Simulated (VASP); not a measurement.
**CdTe: G0W0 quasiparticle levels with LDA**

Crystal: CdTe.

```
CELL_PARAMETERS angstrom
0.00000 3.27996 3.27996
3.27996 0.00000 3.27996
3.27996 3.27996 0.00000
ATOMIC_POSITIONS crystal
Cd 0.00000 0.00000 0.00000
Te 0.25000 0.25000 0.25000
```

```
Program                         : VASP 6.6.1
Task                            : G0W0 quasiparticle levels
Functional                      : LDA
Potentials or basis             : VASP PAW LDA potentials, release 64 (Cd_GW, Te_GW)
Cutoff                          : 500 eV
k mesh                          : 2 × 2 × 2
Occupations                     : gaussian, width 0.01 eV
Spin                            : no spin polarisation
Dipole correction               : no
GW scheme                       : G0W0
GW iterations                   : 1
Cutoff of the response function : 60
Frequency points                : 48
Empty bands                     : 90
Further INCAR settings          : ALGO = EVGW0; EDIFF = 1e-08; NBANDS = 99
```

```
Band gap on the k mesh, mean-field level : 0.25 eV, direct
Quasiparticle gap                        : 1.01 eV
Least direct quasiparticle gap           : 1.01 eV
```

Mean-field levels at points of the mesh, in eV from the valence-band top:
```tsv
k point	band 7	band 8	band 9	band 10	band 11	band 12
(0.00, 0.00, 0.00)	0.00	0.00	0.00	0.25	4.30	4.30
(0.50, 0.00, 0.00)	-4.45	-0.76	-0.76	1.42	4.90	4.90
(0.50, 0.50, 0.00)	-4.38	-1.83	-1.83	2.28	2.37	8.36
```

It took 2.2 min on 1 thread of AMD EPYC 7R13 Processor (Zen 3), with other jobs on the host, peak memory 0.57 GiB.

Caveat: the k points lie up to 0.83 Å⁻¹ apart; screening cutoff and mesh are small and nothing is extrapolated, so the quasiparticle values aren't converged; spin-orbit coupling is left out, which moves the levels of the heavy elements.

Refining the calculation:

The output of the VASP run above holds a warning:

```
Automatic setting of frequency mesh for GW failed. Frequency mesh
properly not suitable for determining QP energies. Consider
increasing number of kpoints.
```

The frequency grid, with NOMEGA = 48 and OMEGAMAX left to VASP, is too coarse for a Kohn–Sham gap of 0.25 eV. The warning speaks of k-points, but it appears when OMEGAMAX/NOMEGA is more than about half the Kohn–Sham gap, and a denser frequency grid ends it on the same k mesh.

So the calculation was run again with these lines in the INCAR, all else as before:

```
NOMEGA = 272
OMEGAMAX = 30
```

The warning no longer appears. A third run, with NOMEGA = 416, tests whether that is enough.

|  | first run | second run | third run |
| --- | --- | --- | --- |
| quasiparticle gap (eV) | 1.01 | 1.00 | 1.00 |

Here the coarse grid did little harm: the three gaps lie within 0.01 eV. That could only be known by checking. The k mesh, the bands and the response cutoff are unchanged, so this says nothing about their convergence.

All runs used VASP 6.6.1, the later ones in a build with local bug fixes that don't change this comparison. The second took 44 s on one core of an Intel Xeon 6975P-C, on a shared host.

The run was launched with:

```sh
cat potpaw_LDA.64/Cd_GW/POTCAR potpaw_LDA.64/Te_GW/POTCAR > POTCAR
cp INCAR.step1 INCAR
mpirun -np 1 vasp_std > vasp.out
cp INCAR.step2 INCAR
mpirun -np 1 vasp_std > vasp.out
cp INCAR.step3 INCAR
mpirun -np 1 vasp_std > vasp.out
```
